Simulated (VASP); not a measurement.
# Al2Cu (Khatyrkite): Al into a neighbouring Al vacancy, part 4 of 4

Aim: the barrier for one hop in Al2Cu (Khatyrkite): Al into a neighbouring Al vacancy. The start is a cell from a database of measured crystal structures.

VASP 6.6.1; PBE; plane waves and PAW (Cu, Al).

So far. Step 3 (Relax the start): The run ended after 15 ionic steps, 0.126 eV below its first step, once the forces on the free atoms met EDIFFG = -0.05. Step 4 (Relax the end): The run ended after 16 ionic steps, 0.126 eV below its first step, once the forces on the free atoms met EDIFFG = -0.05.

### Step 5. Nudged elastic band

Images on a straight line between the ends relax across the path, while springs keep them spaced along it.

INCAR reads:

```
SYSTEM = Al15Cu8
PREC = Normal
ENCUT = 300
EDIFF = 1E-05
NELM = 120
ISMEAR = 1
SIGMA = 0.15
LREAL = Auto
ALGO = Fast
GGA = PE
NBANDS = 89
LASPH = .TRUE.
LWAVE = .FALSE.
LCHARG = .FALSE.
IMAGES = 3
SPRING = -5
IBRION = 3
POTIM = 0.15
NSW = 60
EDIFFG = -0.05
ISYM = 0
ISIF = 0
SMASS = 1
```

POSCAR reads:

```
Al15Cu8
1.0
    6.0266191050      0.0000000000      0.0000000000
    0.0000000000      6.0266191050      0.0000000000
    0.0000000000      0.0000000000      9.8550001764
Cu Al
8 15
Direct
    0.9926018609      0.9930753233      0.1245069004
    0.0046876843      0.9936568664      0.6260507018
    0.5054326602      0.4955710089      0.3739222785
    0.5052821335      0.5057635539      0.8754696534
    0.0040352640      0.9950358266      0.3740233533
    0.9931131452      0.9938703529      0.8755678934
    0.5049105465      0.4950588595      0.6259483904
    0.5054048626      0.5071404884      0.1244841387
    0.1672987955      0.3316655787      0.4999961546
    0.6512509899      0.8481076650      0.2536132576
    0.6516604648      0.8468364518      0.7455454114
    0.8446377407      0.3370842972      0.2480646189
    0.8442839667      0.3362227859      0.7512152076
    0.3470225995      0.8386606417      0.5001549283
    0.3378605203      0.8454996329      0.9999190049
    0.3261963640      0.1737764693      0.2343365947
    0.3279393234      0.1710876208      0.7642268655
    0.8478035381      0.6530434853      0.4998769166
    0.8326503224      0.6658994243      0.9994236804
    0.6553352132      0.1619183610      0.9996914320
    0.6608651435      0.1528434876      0.5002627667
    0.1621053442      0.6552658953      0.2482749203
    0.1623545529      0.6546633242      0.7522962102
```

KPOINTS reads:

```
Automatic mesh
0
Monkhorst-Pack
3 3 2
0 0 0
```

00/POSCAR reads:

```
Al15Cu8
1.0
    6.0266191050      0.0000000000      0.0000000000
    0.0000000000      6.0266191050      0.0000000000
    0.0000000000      0.0000000000      9.8550001764
Cu Al
8 15
Direct
    0.9926018609      0.9930753233      0.1245069004
    0.0046876843      0.9936568664      0.6260507018
    0.5054326602      0.4955710089      0.3739222785
    0.5052821335      0.5057635539      0.8754696534
    0.0040352640      0.9950358266      0.3740233533
    0.9931131452      0.9938703529      0.8755678934
    0.5049105465      0.4950588595      0.6259483904
    0.5054048626      0.5071404884      0.1244841387
    0.1672987955      0.3316655787      0.4999961546
    0.6512509899      0.8481076650      0.2536132576
    0.6516604648      0.8468364518      0.7455454114
    0.8446377407      0.3370842972      0.2480646189
    0.8442839667      0.3362227859      0.7512152076
    0.3470225995      0.8386606417      0.5001549283
    0.3378605203      0.8454996329      0.9999190049
    0.3261963640      0.1737764693      0.2343365947
    0.3279393234      0.1710876208      0.7642268655
    0.8478035381      0.6530434853      0.4998769166
    0.8326503224      0.6658994243      0.9994236804
    0.6553352132      0.1619183610      0.9996914320
    0.6608651435      0.1528434876      0.5002627667
    0.1621053442      0.6552658953      0.2482749203
    0.1623545529      0.6546633242      0.7522962102
```

01/POSCAR reads:

```
Al15Cu8
1.0
    6.0266191050      0.0000000000      0.0000000000
    0.0000000000      6.0266191050      0.0000000000
    0.0000000000      0.0000000000      9.8550001764
Cu Al
8 15
Direct
    0.9931862964      0.9929366912      0.1245787730
    0.0022695764      0.9964912796      0.6253948406
    0.5061021708      0.4982476096      0.3738294671
    0.5030865099      0.5056103549      0.8753587948
    0.0015216252      0.9945718188      0.3739682611
    0.9936007340      0.9964565484      0.8754079308
    0.5028316940      0.4976651344      0.6252138955
    0.5056670562      0.5068714915      0.1245389096
    0.1688933068      0.3305709166      0.4958644338
    0.6551941187      0.8443724670      0.2525282644
    0.6517140263      0.8473013387      0.7464123812
    0.8451467861      0.3373835576      0.2481530958
    0.8432368314      0.3390867100      0.7507372886
    0.3445613425      0.8401513129      0.4994333670
    0.3380417574      0.8452943966      0.9999937827
    0.2877314713      0.2121398580      0.1793193299
    0.3289831382      0.1705114716      0.7605199596
    0.8483346518      0.6525809129      0.5009406879
    0.8363333506      0.6625979115      0.9983386143
    0.6555980973      0.1622801646      1.0000373197
    0.6596100470      0.1554518050      0.4994065398
    0.1622716763      0.6551066827      0.2484889100
    0.1600904843      0.6563023116      0.7515594608
```

02/POSCAR reads:

```
Al15Cu8
1.0
    6.0266191050      0.0000000000      0.0000000000
    0.0000000000      6.0266191050      0.0000000000
    0.0000000000      0.0000000000      9.8550001764
Cu Al
8 15
Direct
    0.9937707320      0.9927980592      0.1246506455
   -0.0001485315      0.9993256927      0.6247389794
    0.5067716814      0.5009242104      0.3737366558
    0.5008908864      0.5054571558      0.8752479361
   -0.0009920136      0.9941078109      0.3739131689
    0.9940883228      0.9990427440      0.8752479682
    0.5007528416      0.5002714094      0.6244794007
    0.5059292498      0.5066024946      0.1245936806
    0.1704878180      0.3294762544      0.4917327130
    0.6591372474      0.8406372690      0.2514432713
    0.6517675878      0.8477662256      0.7472793510
    0.8456558316      0.3376828179      0.2482415726
    0.8421896960      0.3419506341      0.7502593695
    0.3421000855      0.8416419840      0.4987118057
    0.3382229945      0.8450891603      1.0000685604
    0.2492665786      0.2505032467      0.1243020651
    0.3300269530      0.1699353224      0.7568130538
    0.8488657655      0.6521183406      0.5020044592
    0.8400163788      0.6592963988      0.9972535482
    0.6558609814      0.1626419681      1.0003832074
    0.6583549504      0.1580601224      0.4985503128
    0.1624380084      0.6549474701      0.2487028998
    0.1578264157      0.6579412990      0.7508227114
```

03/POSCAR reads:

```
Al15Cu8
1.0
    6.0266191050      0.0000000000      0.0000000000
    0.0000000000      6.0266191050      0.0000000000
    0.0000000000      0.0000000000      9.8550001764
Cu Al
8 15
Direct
    0.9943551676      0.9926594272      0.1247225180
   -0.0025666394      1.0021601058      0.6240831182
    0.5074411920      0.5036008112      0.3736438444
    0.4986952628      0.5053039567      0.8751370774
   -0.0035056524      0.9936438030      0.3738580766
    0.9945759117      1.0016289395      0.8750880056
    0.4986739891      0.5028776843      0.6237449058
    0.5061914434      0.5063334977      0.1246484516
    0.1720823292      0.3283815923      0.4876009922
    0.6630803762      0.8369020709      0.2503582782
    0.6518211493      0.8482311125      0.7481463207
    0.8461648770      0.3379820782      0.2483300494
    0.8411425607      0.3448145582      0.7497814505
    0.3396388285      0.8431326552      0.4979902444
    0.3384042315      0.8448839240      1.0001433382
    0.2108016858      0.2888666354      0.0692848003
    0.3310707679      0.1693591732      0.7531061480
    0.8493968792      0.6516557682      0.5030682306
    0.8436994071      0.6559948860      0.9961684822
    0.6561238656      0.1630037717      1.0007290950
    0.6570998539      0.1606684399      0.4976940858
    0.1626043406      0.6547882575      0.2489168896
    0.1555623471      0.6595802864      0.7500859621
```

04/POSCAR reads:

```
Al15Cu8
1.0
    6.0266191050      0.0000000000      0.0000000000
    0.0000000000      6.0266191050      0.0000000000
    0.0000000000      0.0000000000      9.8550001764
Cu Al
8 15
Direct
    0.9949396031      0.9925207951      0.1247943906
   -0.0049847473      1.0049945190      0.6234272570
    0.5081107026      0.5062774119      0.3735510330
    0.4964996392      0.5051507577      0.8750262188
   -0.0060192912      0.9931797952      0.3738029844
    0.9950635005      1.0042151350      0.8749280430
    0.4965951366      0.5054839592      0.6230104109
    0.5064536370      0.5060645008      0.1247032225
    0.1736768405      0.3272869302      0.4834692714
    0.6670235050      0.8331668729      0.2492732850
    0.6518747108      0.8486959994      0.7490132905
    0.8466739225      0.3382813386      0.2484185263
    0.8400954254      0.3476784823      0.7493035315
    0.3371775715      0.8446233264      0.4972686831
    0.3385854686      0.8446786877      1.0002181160
    0.1723367931      0.3272300241      0.0142675355
    0.3321145827      0.1687830240      0.7493992421
    0.8499279929      0.6511931958      0.5041320019
    0.8473824353      0.6526933732      0.9950834161
    0.6563867497      0.1633655752      1.0010749827
    0.6558447574      0.1632767573      0.4968378589
    0.1627706727      0.6546290449      0.2491308793
    0.1532982785      0.6612192738      0.7493492127
```

The projector-augmented-wave data sets are Cu and Al (PBE family, release 64).

Started as:

```bash
> mpirun -np 3 vasp_std
```

Output:

```text
[banner, memory and clock lines left out]
running    3 mpi-ranks, on    1 nodes
 each image running on    1 cores
[...]
01/POSCAR found :  2 types and      23 ions
 LDA part: xc-table for (Slater+PW92), standard interpolation
[...]
00/POSCAR found :  2 types and      23 ions
[...]
04/POSCAR found :  2 types and      23 ions
 POSCAR, INCAR and KPOINTS ok, starting setup
[...]
entering main loop
       N       E                     dE             d eps       ncg     rms          rms(c)
DAV:   1     0.785598160763E+03    0.78560E+03   -0.34895E+04  1602   0.106E+03
DAV:   2    -0.256807499076E+02   -0.81128E+03   -0.77693E+03  1604   0.297E+02
DAV:   3    -0.101732811229E+03   -0.76052E+02   -0.68781E+02  1911   0.118E+02
DAV:   4    -0.105714005792E+03   -0.39812E+01   -0.39009E+01  2524   0.304E+01
[...]
RMM:  16    -0.882363431201E+02    0.48937E-04   -0.28883E-04  1618   0.104E-01    0.212E-02
RMM:  17    -0.882363522132E+02   -0.90931E-05   -0.19728E-04  1662   0.655E-02    0.231E-02
RMM:  18    -0.882363487161E+02    0.34971E-05   -0.52364E-05  1395   0.433E-02
   1 F= -.88236349E+02 E0= -.88235203E+02  d E =-.882363E+02
[... from here on, the cycles between the ionic steps are left out ...]
   2 F= -.88273451E+02 E0= -.88272337E+02  d E =-.371026E-01
   6 F= -.88353385E+02 E0= -.88352338E+02  d E =-.103350E-01
  11 F= -.88384841E+02 E0= -.88383717E+02  d E =-.495207E-02
  16 F= -.88404897E+02 E0= -.88403694E+02  d E =-.346285E-02
  21 F= -.88419180E+02 E0= -.88417947E+02  d E =-.250563E-02
  26 F= -.88429789E+02 E0= -.88428554E+02  d E =-.191121E-02
  31 F= -.88438239E+02 E0= -.88437020E+02  d E =-.157997E-02
  36 F= -.88445036E+02 E0= -.88443820E+02  d E =-.124231E-02
  41 F= -.88450478E+02 E0= -.88449266E+02  d E =-.998213E-03
  46 F= -.88454900E+02 E0= -.88453678E+02  d E =-.823847E-03
  51 F= -.88458778E+02 E0= -.88457547E+02  d E =-.728450E-03
  56 F= -.88462161E+02 E0= -.88460921E+02  d E =-.646081E-03
  59 F= -.88464000E+02 E0= -.88462752E+02  d E =-.593847E-03
  60 F= -.88464565E+02 E0= -.88463315E+02  d E =-.564425E-03
damped:  g(F)=  0.625E-03 g(S)=  0.000E+00 dE (1.order)=-0.126E-02
```

Elapsed: 13 min, on 3 MPI ranks of Intel Xeon 6975P-C (Granite Rapids), shared host; peak memory 0.68 GiB.

OUTCAR, selected parts (step 5):

```text
  tangential force (eV/A)        -0.439142
  left and right image   0.745702  0.745936 A

  tangential force (eV/A)        -0.437038
  left and right image   0.747368  0.747566 A

 k-point     1 :       0.0000    0.0000    0.2500
  band No.  band energies     occupation
    ...
     64       6.2014      2.00000
     65       6.3877      2.00000
     66       6.4504      2.00000
     67       6.7995      2.00000
     68       7.1029      2.01022
     69       7.5628     -0.03384
     70       7.7712     -0.00491
     71       7.9263     -0.00002
     72       7.9660     -0.00000
     73       8.5655     -0.00000
    ...

 POSITION                                       TOTAL-FORCE (eV/Angst)
 -----------------------------------------------------------------------------------
      5.84429      5.90181      1.17918         0.026032      0.041690     -0.019408
      0.02232      6.03657      6.11858         0.002006     -0.001246     -0.015031
      3.05057      2.97981      3.62847        -0.006674      0.012698     -0.016579
      2.98588      3.07987      8.58999         0.003348      0.008457     -0.019287
      0.03421      5.98975      3.62844        -0.012812      0.008362     -0.015892
      5.96119      6.05513      8.58993        -0.009561     -0.003313     -0.018995
      3.00512      2.99175      6.11879        -0.000275     -0.000842     -0.014966
      3.13949      3.19634      1.17918        -0.043321     -0.026314     -0.019951
      1.01585      1.99889      4.81081        -0.006662      0.010158      0.007630
      3.79707      5.24370      2.54017        -0.024487      0.023133     -0.055263
      3.93174      5.10958      7.30775        -0.001512     -0.002048     -0.012610
      5.06314      2.02996      2.40260        -0.003700      0.007039     -0.033006
      5.05398      2.07109      7.35056        -0.007866     -0.009260     -0.009160
      2.08501      5.05743      4.90661        -0.005005      0.002514     -0.020251
[...]
-----------------------------------------------------------------------------------
    total drift:                                0.061174     -0.056477      0.051834

  FREE ENERGIE OF THE ION-ELECTRON SYSTEM (eV)
  ---------------------------------------------------
  free  energy   TOTEN  =       -88.4645647933 eV

  energy  without entropy=      -88.4608142757  energy(sigma->0) =      -88.46331462

  tangential force (eV/A)        -0.434568
  left and right image   0.749011  0.749169 A

[... 5 parts as in an earlier step ...]

[... 10 further parts left out ...]
[key lines of the parts left out:]
E-fermi :   7.4226
```

CONTCAR:

```
Al15Cu8
   1.00000000000000
     6.0266191050000000    0.0000000000000000    0.0000000000000000
     0.0000000000000000    6.0266191050000000    0.0000000000000000
     0.0000000000000000    0.0000000000000000    9.8550001764000008
  Cu              Al
     8    15
Direct
     0.9697453649969822    0.9792898686825571    0.1196529534640195
     0.0037041013272841    1.0016512633913295    0.6208603282468668
     0.5061833626177717    0.4944412712015415    0.3681853046635307
     0.4954489171291476    0.5110436400150239    0.8716376239419273
     0.0056757303552661    0.9938819718691682    0.3681830463919543
     0.9891437060288095    1.0047313403630433    0.8716314562809608
     0.4986416690551501    0.4964225738254502    0.6208819393019736
     0.5209368556567900    0.5303710822375239    0.1196526549794381
     0.1685612006831511    0.3316769239094634    0.4881591506493664
     0.6300501271968936    0.8700891708298019    0.2577542049249369
     0.6523955287670836    0.8478345575904832    0.7415269126705654
     0.8401296120192273    0.3368330249701232    0.2437949286724441
     0.8386087186817748    0.3436577042529197    0.7458707258861152
     0.3459671881870247    0.8391813113943777    0.4978807349327870
     0.3301741146811821    0.8508888798455526    0.9954602781476630
     0.2827234720290351    0.2174000934251545    0.1896102279113219
     0.3327202690243098    0.1674640516900808    0.7562637114194896
     0.8465536461694469    0.6535188032759996    0.4993552368932141
     0.8533680959214878    0.6468555774627175    0.9834329171741855
     0.6491456463480534    0.1699177310422519   -0.0045223138438773
     0.6609493281706357    0.1541858205951930    0.4979086479005114
     0.1633598861290406    0.6599852724615903    0.2437530836286834
     0.1566063903077116    0.6616861198957151    0.7457469050127311
```

The band used up its steps before its forces met the threshold, so no barrier is taken from it.

### Step 6. Outcome

```json
{
 "result": "none"
}
```

What this shows: The session ends without its result: «nudged elastic band» used up its steps.

### Converging the band

The elastic band in step 5 stopped after 60 ionic steps without meeting its force threshold of 0.05 eV/Å, because NSW = 60 allowed no more. The sign is a missing line: its log doesn't end with «reached required accuracy». So its path isn't yet the one of least energy.

The new tries, beside the failed run:

| run | outcome | wall time |
| --- | --- | --- |
| first run | not converged after 60 ionic steps | 13 min |
| more ionic steps | converged after 75 ionic steps | 18 min |

The first run was on 3 MPI ranks of Intel Xeon 6975P-C (Granite Rapids), shared host. The rerun used another build of VASP 6.6.1, on 6 MPI ranks of AMD EPYC (Zen 4) in a virtual machine, shared host. The input that worked differs from the first in these lines:

```diff
-NSW = 60
+NSW = 300
+KPAR = 2
```

KPAR shares the k points among the ranks. Started by `mpirun -np 6 vasp_std`, it ends with:

```text
DAV:   1    -0.884714919819E+02   -0.39842E-03   -0.19109E-02  1686   0.454E-01    0.142E-02
RMM:   2    -0.884715043707E+02   -0.12389E-04   -0.17735E-04  1597   0.936E-02    0.135E-02
RMM:   3    -0.884715073620E+02   -0.29913E-05   -0.64806E-05  1524   0.477E-02
  75 F= -.88471507E+02 E0= -.88470221E+02  d E =-.410949E-03
damped:  g(F)=  0.442E-03 g(S)=  0.000E+00 dE (1.order)=-0.888E-03
 reached required accuracy - stopping structural energy minimisation
```

The images between the ends now lie at +0.132, +0.408 and +0.125 eV from the start, where the unfinished band had +0.139, +0.410 and +0.131 eV.

[Lines on the potential files, build, host, timing and source positions are cut from VASP's logs without a mark.]

[Logs are printed without paths, hosts, clocks, repeated set-up lines and the standing remarks that a program may print on its own settings, such as how far it seeks lower states.]

[Hosts, paths, dates, database ids (printed as entryN), source tags and the programs' standing remarks are cut or masked in the printed files.]

[Runs that stopped without an error message from VASP are left out.]
